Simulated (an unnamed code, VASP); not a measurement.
# Os2Au (Os-Au-Os stack, (100) layers) in two plane-wave programs

Aim: how closely do two programs agree when they are given the same cell, functional and k mesh? The cell is taken from a series of runs on this material, whose earlier steps may have relaxed, scaled, displaced or heated it; both programs get it as it stands.

Calculated with the unnamed code; plane waves, with VASP 6.6.1 beside it; PBE.

### Step 1. Starting point

The cell holds 3 atoms: 2 Os and 1 Au. Its edges and angles: a = 2.575 Å, b = 2.575 Å, c = 33.044 Å, α = 90.0°, β = 90.0°, γ = 90.0°. It derives from Os2Au. Vacuum lies along c.

As a file:

```xyz
3
Lattice="2.5747 0.0000 0.0000 0.0000 2.5747 0.0000 0.0000 0.0000 33.0437" Properties=species:S:1:pos:R:3
Os    0.0000    0.0000    5.2221
Os    0.0000    0.0000    9.8579
Au    1.2874    1.2874    7.5400
```

### Step 2. VASP: zone-centre phonons, PBE

Second derivatives magnify differences that forces hide, and they need a tight electronic threshold.

Lines of VASP's logs that name or quote its potential files are left out.

The input, INCAR:

```
SYSTEM = Os2Au
PREC = Accurate
ENCUT = 600
EDIFF = 1E-08
NELM = 120
ISMEAR = -1
SIGMA = 0.1
LREAL = .FALSE.
ALGO = Normal
GGA = PE
NBANDS = 19
LASPH = .TRUE.
LORBIT = 11
LWAVE = .FALSE.
LCHARG = .FALSE.
ISIF = 2
LDIPOL = .TRUE.
IDIPOL = 3
DIPOL = 0.5 0.5 0.228
LVHAR = .TRUE.
IBRION = 8
GGA_COMPAT = .FALSE.
NELMDL = -8
KPAR = 2
```

The input, POSCAR:

```
Os2Au
1.0
    2.5747477386      0.0000000000      0.0000000000
    0.0000000000      2.5747477386      0.0000000000
    0.0000000000      0.0000000000     33.0437419873
Os Au
2 1
Direct
    0.0000000000      0.0000000000      0.1580361832
    0.0000000000      0.0000000000      0.2983285955
    0.5000000000      0.5000000000      0.2281823893
```

The input, KPOINTS:

```
Automatic mesh
0
Gamma
16 16 1
0 0 0
```

PAW data sets: Os and Au (PBE family, release 64).

On the command line:

```sh
$ mpirun -np 2 vasp_std
```

Numbers of over 12 decimals in the logs are rounded to 6 here.

The log of the run:

```text
[banner, memory and clock lines left out]
running    2 mpi-ranks, on    1 nodes
 distrk:  each k-point on    1 cores,    2 groups
 distr:  one band on    1 cores,    1 groups

 POSCAR found type information on POSCAR OsAu
 POSCAR found :  2 types and       3 ions
 LDA part: xc-table for (Slater+PW92), standard interpolation
 POSCAR, INCAR and KPOINTS ok, starting setup
 FFT: planning ... GRIDC
 FFT: planning ... GRID_SOFT
 FFT: planning ... GRID
 WAVECAR not read
 entering main loop
       N       E                     dE             d eps       ncg     rms          rms(c)
DAV:   1     0.199873093870E+03    0.19987E+03   -0.10477E+04  1718   0.120E+03
DAV:   2    -0.603728735197E+01   -0.20591E+03   -0.19358E+03  2524   0.286E+02
DAV:   3    -0.219656507814E+02   -0.15928E+02   -0.15252E+02  2060   0.775E+01
DAV:   4    -0.223982946265E+02   -0.43264E+00   -0.41648E+00  2222   0.140E+01
DAV:   5    -0.224094871720E+02   -0.11193E-01   -0.11138E-01  2286   0.180E+00
DAV:   6    -0.224097510126E+02   -0.26384E-03   -0.26374E-03  2375   0.240E-01
DAV:   7    -0.224097569815E+02   -0.59689E-05   -0.59685E-05  2321   0.294E-02
DAV:   8    -0.224097571682E+02   -0.18668E-06   -0.18662E-06  2391   0.428E-03    0.192E+01
DAV:   9    -0.211778248890E+02    0.12319E+01   -0.65817E+00  1921   0.231E+01    0.151E+01
DAV:  10    -0.210340209700E+02    0.14380E+00   -0.31733E+00  2272   0.197E+01    0.266E+00
DAV:  11    -0.208589559805E+02    0.17506E+00   -0.17801E+00  2065   0.141E+01    0.332E+00
DAV:  12    -0.208362862696E+02    0.22670E-01   -0.93235E-02  1872   0.299E+00    0.115E+00
DAV:  13    -0.208271300566E+02    0.91562E-02   -0.33951E-02  2082   0.193E+00    0.278E-01
DAV:  14    -0.208275749225E+02   -0.44487E-03   -0.42833E-03  1990   0.526E-01    0.125E-01
[...]
DAV:  21    -0.208277367241E+02   -0.28329E-04   -0.17448E-06  1826   0.982E-03    0.311E-03
DAV:  22    -0.208277438043E+02   -0.70802E-05   -0.18530E-07  1988   0.239E-03    0.664E-04
DAV:  23    -0.208277447614E+02   -0.95715E-06   -0.14740E-08  1278   0.760E-04    0.408E-04
DAV:  24    -0.208277452714E+02   -0.50996E-06   -0.30919E-08  1535   0.168E-03    0.473E-04
DAV:  25    -0.208277453431E+02   -0.71758E-07   -0.75576E-09  1147   0.109E-03    0.183E-04
DAV:  26    -0.208277453741E+02   -0.30929E-07   -0.12577E-09  1095   0.237E-04    0.532E-05
DAV:  27    -0.208277454024E+02   -0.28284E-07   -0.78013E-10  1083   0.218E-04    0.143E-04
DAV:  28    -0.208277454087E+02   -0.63644E-08   -0.15120E-10  1043   0.131E-04
   1 F= -.20827745E+02 E0= -.20757649E+02  d E =-.140192E+00
 Linear response reoptimize wavefunctions to high precision
DAV:   1    -0.208277454142E+02   -0.54508E-08   -0.19468E-11  1098   0.581E-05
DAV:   2    -0.208277454142E+02    0.10914E-10    0.10770E-10   951   0.321E-05
 Linear response DOF=           4
 Linear response progress:
  Degree of freedom:   1/  4
       N       E                     dE             d eps       ncg     rms          rms(c)
RMM:   1    -0.193577094949E+00   -0.19358E+00   -0.10021E-01  4905   0.218E+00
RMM:   2    -0.192993120291E+00    0.58397E-03   -0.15056E-03  4522   0.275E-01    0.138E-01
RMM:   3    -0.192047531070E+00    0.94559E-03   -0.35171E-04  4534   0.103E-01    0.795E-02
RMM:   4    -0.192829605923E+00   -0.78207E-03   -0.57513E-04  5011   0.134E-01    0.298E-01
RMM:   5    -0.191394260363E+00    0.14353E-02   -0.18264E-04  4966   0.689E-02    0.110E-02
RMM:   6    -0.191402323968E+00   -0.80636E-05   -0.62663E-06  4418   0.191E-02    0.398E-03
RMM:   7    -0.191403008692E+00   -0.68472E-06   -0.10946E-06  4838   0.527E-03    0.241E-03
RMM:   8    -0.191396118802E+00    0.68899E-05   -0.17877E-07  5001   0.118E-03    0.959E-04
RMM:   9    -0.191392862841E+00    0.32560E-05   -0.14237E-07  4951   0.541E-04    0.260E-04
RMM:  10    -0.191392341064E+00    0.52178E-06   -0.26892E-07  5080   0.204E-04    0.142E-04
RMM:  11    -0.191392126453E+00    0.21461E-06   -0.19081E-07  5007   0.152E-04    0.485E-05
RMM:  12    -0.191392215920E+00   -0.89467E-07   -0.13642E-07  4963   0.112E-04    0.230E-05
RMM:  13    -0.191392211344E+00    0.45757E-08   -0.13397E-07  5105   0.900E-05    0.101E-05
RMM:  14    -0.191392222690E+00   -0.11346E-07   -0.12933E-07  4718   0.855E-05    0.177E-06
RMM:  15    -0.191392226512E+00   -0.38223E-08   -0.13195E-07  3747   0.834E-05    0.108E-06
RMM:  16    -0.191392226753E+00   -0.24068E-09   -0.13099E-07  1847   0.825E-05    0.108E-06
RMM:  17    -0.191392225606E+00    0.11464E-08   -0.12912E-07  2196   0.827E-05    0.595E-07
RMM:  18    -0.191392225240E+00    0.36620E-09   -0.13107E-07  1620   0.826E-05    0.240E-07
RMM:  19    -0.191392225402E+00   -0.16124E-09   -0.12933E-07  1360   0.825E-05    0.577E-08
 first order change of Fermi-energy  -0.98598E-03
 force on displaced ion       1 direction 1 :  -0.821   0.000   0.003
 Linear response progress:
  Degree of freedom:   2/  4
       N       E                     dE             d eps       ncg     rms          rms(c)
RMM:   1    -0.252560666282E+00   -0.25256E+00    0.21186E+00  4876   0.533E+00
RMM:   2    -0.464141652187E+00   -0.21158E+00    0.46846E-02  2330   0.294E+00    0.334E+00
RMM:   3    -0.261135178218E+02   -0.25649E+02   -0.49113E+00  3544   0.972E+00    0.401E+01
RMM:   4    -0.410794646046E+00    0.25703E+02   -0.40130E+00  2986   0.907E+00    0.475E-01
RMM:   5    -0.275360968820E+00    0.13543E+00   -0.20497E-02  1931   0.212E+00    0.155E-01
RMM:   6    -0.276900612130E+00   -0.15396E-02   -0.62447E-03  2680   0.380E-01    0.143E-01
RMM:   7    -0.277060605665E+00   -0.15999E-03   -0.18564E-04  2672   0.727E-02    0.892E-02
RMM:   8    -0.277124118790E+00   -0.63513E-04   -0.26562E-05  2730   0.266E-02    0.310E-02
RMM:   9    -0.277173802320E+00   -0.49684E-04   -0.38416E-06  2713   0.914E-03    0.197E-02
RMM:  10    -0.277224259688E+00   -0.50457E-04   -0.45076E-06  2733   0.110E-02    0.120E-02
RMM:  11    -0.277282847710E+00   -0.58588E-04   -0.21950E-06  2749   0.522E-03    0.544E-03
RMM:  12    -0.277317567122E+00   -0.34719E-04   -0.13900E-06  2789   0.323E-03    0.144E-03
RMM:  13    -0.277360327744E+00   -0.42761E-04   -0.20978E-06  2890   0.308E-03    0.126E-03
RMM:  14    -0.277365392191E+00   -0.50644E-05   -0.25914E-07  2734   0.112E-03    0.565E-04
RMM:  15    -0.277375634264E+00   -0.10242E-04   -0.35195E-07  2972   0.118E-03    0.181E-04
RMM:  16    -0.277374586232E+00    0.10480E-05   -0.46919E-08  2879   0.494E-04    0.407E-04
RMM:  17    -0.277373824154E+00    0.76208E-06   -0.19857E-07  2986   0.500E-04    0.130E-04
RMM:  18    -0.277373080892E+00    0.74326E-06   -0.60748E-08  2883   0.222E-04    0.218E-04
RMM:  19    -0.277371233499E+00    0.18474E-05   -0.74951E-08  2907   0.204E-04    0.127E-04
RMM:  20    -0.277370579425E+00    0.65407E-06   -0.73680E-08  2795   0.123E-04    0.806E-05
RMM:  21    -0.277370176451E+00    0.40297E-06   -0.59536E-08  2832   0.113E-04    0.277E-05
RMM:  22    -0.277370014301E+00    0.16215E-06   -0.66055E-08  2856   0.987E-05    0.485E-06
RMM:  23    -0.277370001616E+00    0.12685E-07   -0.66845E-08  2599   0.859E-05    0.203E-06
RMM:  24    -0.277370004693E+00   -0.30777E-08   -0.63262E-08  2126   0.838E-05    0.429E-07
 first order change of Fermi-energy   0.19662E+00
 force on displaced ion       1 direction 3 :   0.000   0.000  -4.514
 Linear response progress:
  Degree of freedom:   3/  4
       N       E                     dE             d eps       ncg     rms          rms(c)
RMM:   1    -0.267795898225E+00   -0.26780E+00   -0.23237E-01  5358   0.333E+00
RMM:   2    -0.265775155868E+00    0.20207E-02   -0.36330E-03  4608   0.475E-01    0.107E-01
RMM:   3    -0.265175535407E+00    0.59962E-03   -0.39912E-04  4500   0.118E-01    0.554E-02
RMM:   4    -0.264831920655E+00    0.34361E-03   -0.56373E-04  4745   0.120E-01    0.154E-02
RMM:   5    -0.264773072839E+00    0.58848E-04   -0.18130E-05  4557   0.267E-02    0.697E-03
RMM:   6    -0.264672654254E+00    0.10042E-03   -0.18644E-06  4783   0.799E-03    0.115E-03
RMM:   7    -0.264664103667E+00    0.85506E-05   -0.25198E-07  4830   0.150E-03    0.640E-04
RMM:   8    -0.264655800054E+00    0.83036E-05   -0.18091E-07  4639   0.946E-04    0.126E-04
RMM:   9    -0.264653351202E+00    0.24489E-05   -0.14727E-07  4902   0.314E-04    0.429E-05
RMM:  10    -0.264653414029E+00   -0.62827E-07   -0.16191E-07  4845   0.154E-04    0.771E-06
RMM:  11    -0.264653388316E+00    0.25713E-07   -0.14883E-07  4932   0.959E-05    0.533E-06
RMM:  12    -0.264653467661E+00   -0.79345E-07   -0.15090E-07  4867   0.894E-05    0.509E-07
RMM:  13    -0.264653473080E+00   -0.54192E-08   -0.15725E-07  3119   0.832E-05    0.269E-07
RMM:  14    -0.264653476413E+00   -0.33323E-08   -0.14908E-07  1975   0.826E-05    0.754E-08
 first order change of Fermi-energy   0.14637E-03
 force on displaced ion       3 direction 1 :  -2.321   0.000   0.000
 Linear response progress:
  Degree of freedom:   4/  4
       N       E                     dE             d eps       ncg     rms          rms(c)
RMM:   1    -0.309567813568E+00   -0.30957E+00    0.33662E+00  4513   0.766E+00
RMM:   2    -0.661253968869E+00   -0.35169E+00    0.42316E-01  2333   0.392E+00    0.447E+00
RMM:   3    -0.485511203131E+02   -0.47890E+02   -0.91849E+00  3619   0.134E+01    0.549E+01
RMM:   4    -0.642629198814E+00    0.47908E+02   -0.77379E+00  3147   0.123E+01    0.100E+00
RMM:   5    -0.343513691641E+00    0.29912E+00   -0.64253E-02  1909   0.307E+00    0.479E-01
RMM:   6    -0.346342712484E+00   -0.28290E-02   -0.15013E-02  2645   0.642E-01    0.462E-01
RMM:   7    -0.345603895213E+00    0.73882E-03   -0.32742E-04  2673   0.110E-01    0.349E-01
RMM:   8    -0.344492881202E+00    0.11110E-02   -0.26694E-04  2779   0.876E-02    0.549E-02
RMM:   9    -0.344519860220E+00   -0.26979E-04   -0.16034E-05  2499   0.272E-02    0.654E-02
RMM:  10    -0.344447781762E+00    0.72078E-04   -0.12609E-05  2702   0.195E-02    0.424E-02
RMM:  11    -0.344440418191E+00    0.73636E-05   -0.67013E-06  2769   0.124E-02    0.106E-02
RMM:  12    -0.344450964363E+00   -0.10546E-04   -0.33885E-06  2752   0.816E-03    0.287E-03
RMM:  13    -0.344482936968E+00   -0.31973E-04   -0.27531E-06  2784   0.323E-03    0.276E-03
RMM:  14    -0.344505551673E+00   -0.22615E-04   -0.90126E-07  2768   0.220E-03    0.124E-03
[...]
RMM:  18    -0.344518691109E+00    0.44160E-05   -0.22752E-07  2903   0.627E-04    0.290E-04
RMM:  19    -0.344517849197E+00    0.84191E-06   -0.13868E-07  2790   0.328E-04    0.244E-04
RMM:  20    -0.344517141382E+00    0.70782E-06   -0.96059E-08  2819   0.213E-04    0.153E-04
RMM:  21    -0.344516504492E+00    0.63689E-06   -0.62832E-08  2807   0.173E-04    0.125E-04
RMM:  22    -0.344516279142E+00    0.22535E-06   -0.45750E-08  2788   0.167E-04    0.446E-05
RMM:  23    -0.344516204489E+00    0.74653E-07   -0.38553E-08  2854   0.150E-04    0.932E-06
RMM:  24    -0.344516187949E+00    0.16540E-07   -0.73703E-08  2800   0.133E-04    0.416E-06
RMM:  25    -0.344516191897E+00   -0.39484E-08   -0.74069E-08  2549   0.129E-04    0.535E-07
 first order change of Fermi-energy   0.92657E-01
 force on displaced ion       3 direction 3 :   0.000  -0.000  -8.669
 Linear response finished
```

Parts of OUTCAR (step 2):

```text
ion  position               nearest neighbor table
   1  0.000  0.000  0.158-   3 2.95   3 2.95   3 2.95   3 2.95
   2  0.000  0.000  0.298-   3 2.95   3 2.95   3 2.95   3 2.95
   3  0.500  0.500  0.228-   1 2.95   1 2.95   1 2.95   1 2.95   2 2.95   2 2.95   2 2.95   2 2.95

  LATTYP: Found a simple tetragonal cell.
 ALAT       =     2.5747477386
 C/A-ratio  =    12.8337784288

 Subroutine GETGRP returns: Found 16 space group operations
 (whereof  8 operations were pure point group operations)

The static configuration has the point symmetry C_4v.
 The point group associated with its full space group is D_4h.

 Found     45 irreducible k-points:

   k-points           NKPTS =     45   k-points in BZ     NKDIM =     45   number of bands    NBANDS=     19

   dimension x,y,z NGX =    24 NGY =   24 NGZ =  270
   dimension x,y,z NGXF=    48 NGYF=   48 NGZF=  540

   ENCUT  =  600.0 eV  44.10 Ry    6.64 a.u.   5.14  5.14 66.00*2*pi/ulx,y,z

   NELECT =      27.0000    total number of electrons

 k-points in reciprocal lattice and weights: Automatic mesh
   0.00000000  0.00000000  0.00000000       0.004
   0.06250000  0.00000000  0.00000000       0.016
   0.12500000  0.00000000  0.00000000       0.016
   0.18750000  0.00000000  0.00000000       0.016
   0.25000000  0.00000000  0.00000000       0.016
   0.31250000  0.00000000  0.00000000       0.016
   0.37500000  0.00000000  0.00000000       0.016
   0.43750000  0.00000000  0.00000000       0.016
   0.50000000  0.00000000  0.00000000       0.008
[...]
0.50000000  0.43750000  0.00000000       0.016
   0.50000000  0.50000000  0.00000000       0.004

 dipolmoment           0.000000      0.000000     -0.000000 electrons x Angstroem

 average (electrostatic) potential at core
       1 -54.8710       2 -54.8710       3 -76.8659

  Total        0.2455001      0.2455001     -0.0001434      0.0000000     -0.0000000      0.0000000
  in kB        1.7955752      1.7955752     -0.0010486      0.0000000     -0.0000000      0.0000000
  external PRESSURE =       1.1967006 kB  Pullay stress =       0.0000000 kB

  energy-cutoff  :      600.00
  volume of cell :      219.06
      direct lattice vectors                 reciprocal lattice vectors
     2.574747739  0.000000000  0.000000000     0.388387563  0.000000000  0.000000000
     0.000000000  2.574747739  0.000000000     0.000000000  0.388387563  0.000000000
     0.000000000  0.000000000 33.043741987     0.000000000  0.000000000  0.030262916

 POSITION                                       TOTAL-FORCE (eV/Angst)
 -----------------------------------------------------------------------------------
      0.00000      0.00000      5.22211         0.000000     -0.000000     -0.002363
      0.00000      0.00000      9.85789        -0.000000     -0.000000      0.002363
      1.28737      1.28737      7.54000         0.000000      0.000000     -0.000000
 -----------------------------------------------------------------------------------
    total drift:                                0.000000      0.000000     -0.000027

 Eigenvectors and eigenvalues of the dynamical matrix
 ----------------------------------------------------

   1 f  =    4.054248 THz    25.473593 2PiTHz  135.235167 cm-1    16.767016 meV
             X         Y         Z           dx          dy          dz
      0.000000  0.000000  5.222107     0.000000    0.000000   -0.415685
      0.000000  0.000000  9.857893     0.000000    0.000000   -0.415685
      1.287374  1.287374  7.540000    -0.000000   -0.000000    0.808957

   2 f  =    2.433330 THz    15.289062 2PiTHz   81.167143 cm-1    10.063439 meV
             X         Y         Z           dx          dy          dz
      0.000000  0.000000  5.222107     0.000000    0.000000   -0.707107
      0.000000  0.000000  9.857893     0.000000    0.000000    0.707107
      1.287374  1.287374  7.540000    -0.000000   -0.000000    0.000000

   3 f  =    2.091923 THz    13.143938 2PiTHz   69.779031 cm-1     8.651493 meV
             X         Y         Z           dx          dy          dz
      0.000000  0.000000  5.222107    -0.413523   -0.000000   -0.000000
      0.000000  0.000000  9.857893    -0.413523    0.000000    0.000000
      1.287374  1.287374  7.540000     0.811170   -0.000000    0.000000

   4 f  =    2.091923 THz    13.143938 2PiTHz   69.779031 cm-1     8.651493 meV
             X         Y         Z           dx          dy          dz
      0.000000  0.000000  5.222107    -0.000000   -0.413523    0.000000
      0.000000  0.000000  9.857893    -0.000000   -0.413523    0.000000
      1.287374  1.287374  7.540000     0.000000    0.811170    0.000000

   5 f  =    0.783578 THz     4.923368 2PiTHz   26.137359 cm-1     3.240618 meV
             X         Y         Z           dx          dy          dz
      0.000000  0.000000  5.222107     0.009495   -0.707043    0.000000
      0.000000  0.000000  9.857893    -0.009495    0.707043   -0.000000
      1.287374  1.287374  7.540000     0.000000   -0.000000    0.000000

   6 f  =    0.783578 THz     4.923368 2PiTHz   26.137359 cm-1     3.240618 meV
             X         Y         Z           dx          dy          dz
      0.000000  0.000000  5.222107    -0.707043   -0.009495    0.000000
      0.000000  0.000000  9.857893     0.707043    0.009495   -0.000000
      1.287374  1.287374  7.540000    -0.000000   -0.000000    0.000000

   7 f/i=    0.001891 THz     0.011882 2PiTHz    0.063078 cm-1     0.007821 meV
             X         Y         Z           dx          dy          dz
      0.000000  0.000000  5.222107     0.000000   -0.573584   -0.000000
      0.000000  0.000000  9.857893     0.000000   -0.573584   -0.000000
      1.287374  1.287374  7.540000     0.000000   -0.584810   -0.000000

   8 f/i=    0.001891 THz     0.011882 2PiTHz    0.063078 cm-1     0.007821 meV
             X         Y         Z           dx          dy          dz
      0.000000  0.000000  5.222107    -0.573584   -0.000000   -0.000000
      0.000000  0.000000  9.857893    -0.573584    0.000000    0.000000
      1.287374  1.287374  7.540000    -0.584810    0.000000    0.000000

   9 f/i=    0.018966 THz     0.119168 2PiTHz    0.632645 cm-1     0.078438 meV
             X         Y         Z           dx          dy          dz
      0.000000  0.000000  5.222107     0.000000   -0.000000    0.572019
      0.000000  0.000000  9.857893     0.000000   -0.000000    0.572019
      1.287374  1.287374  7.540000     0.000000   -0.000000    0.587868

 ELASTIC MODULI CONTR FROM IONIC RELAXATION (kBar)
 Direction    XX          YY          ZZ          XY          YZ          ZX
 --------------------------------------------------------------------------------
 XX        -158.6229   -158.6229   -226.2940      0.0000      0.0000      0.0000
 YY        -158.6229   -158.6229   -226.2940      0.0000      0.0000      0.0000
 ZZ        -226.2940   -226.2940   -322.8347      0.0000      0.0000      0.0000
 XY           0.0000      0.0000      0.0000      0.0000      0.0000      0.0000
 YZ           0.0000      0.0000      0.0000      0.0000   -112.3833      0.0000
 ZX           0.0000      0.0000      0.0000      0.0000      0.0000   -123.2264
 --------------------------------------------------------------------------------

 vacuum level on the upper side and lower side of the slab         3.181         3.181
```

This run has no spin polarisation. Its electron count is odd, so without a moment it is a metal by construction. Energies printed during the response cycles are not total energies of the cell.

### A check: the dipole correction in a response run

The input of VASP's phonon run in step 2 combines linear response (IBRION = 8) with the dipole correction (LDIPOL). VASP doesn't warn of that, but in this version the combination can spoil the modes that move atoms along the normal.

The rerun leaves the dipole correction out. Changes to INCAR:

```diff
-LDIPOL = .TRUE.
-IDIPOL = 3
-DIPOL = 0.5 0.5 0.228
-LVHAR = .TRUE.
-KPAR = 2
+KPAR = 4
```

KPAR shares the k points among the ranks. The runs side by side:

| run | LDIPOL |
| --- | --- |
| first run | on |
| rerun | off |
| finite displacements | on |

The modes in cm⁻¹, with imaginary ones negative and each column sorted, so that a row need not be the same vibration throughout:

| no. | first run | rerun | finite displacements |
| --- | --- | --- | --- |
| 1 | -0.6 | -0.1 | -0.1 |
| 2 | -0.1 | -0.1 | -0.1 |
| 3 | -0.1 | 0.0 | 0.0 |
| 4 | 26.1 | 26.1 | 25.9 |
| 5 | 26.1 | 26.1 | 25.9 |
| 6 | 69.8 | 69.8 | 69.7 |
| 7 | 69.8 | 69.8 | 69.7 |
| 8 | 81.2 | 81.3 | 81.3 |
| 9 | 135.2 | 135.3 | 135.2 |

Finite displacements (IBRION = 6) are an independent check, and do work with the dipole correction. Row by row, the rerun and that check differ by at most 0.3 cm⁻¹. Differences are taken before rounding. The first run was on 2 MPI ranks of Intel Xeon 6975P-C (Granite Rapids), shared host. The new runs used another build of VASP 6.6.1, on 4 MPI ranks of AMD EPYC (Zen 3) in a virtual machine, shared host.

Row by row, the first run and the rerun differ by at most 0.6 cm⁻¹. The other numbers above are still those of the first settings.

[end of part 1 of 2]

[Lines on the potential files, build, host, timing and source positions are cut from VASP's logs without a mark.]

[Logs are printed without paths, hosts, clocks, repeated set-up lines and the standing remarks that a program may print on its own settings, such as how far it seeks lower states.]

[Hosts, paths, dates, database ids (printed as entryN), source tags and the programs' standing remarks are cut or masked in the printed files.]

[VASP runs that did not converge can be left out without a line of their own.]
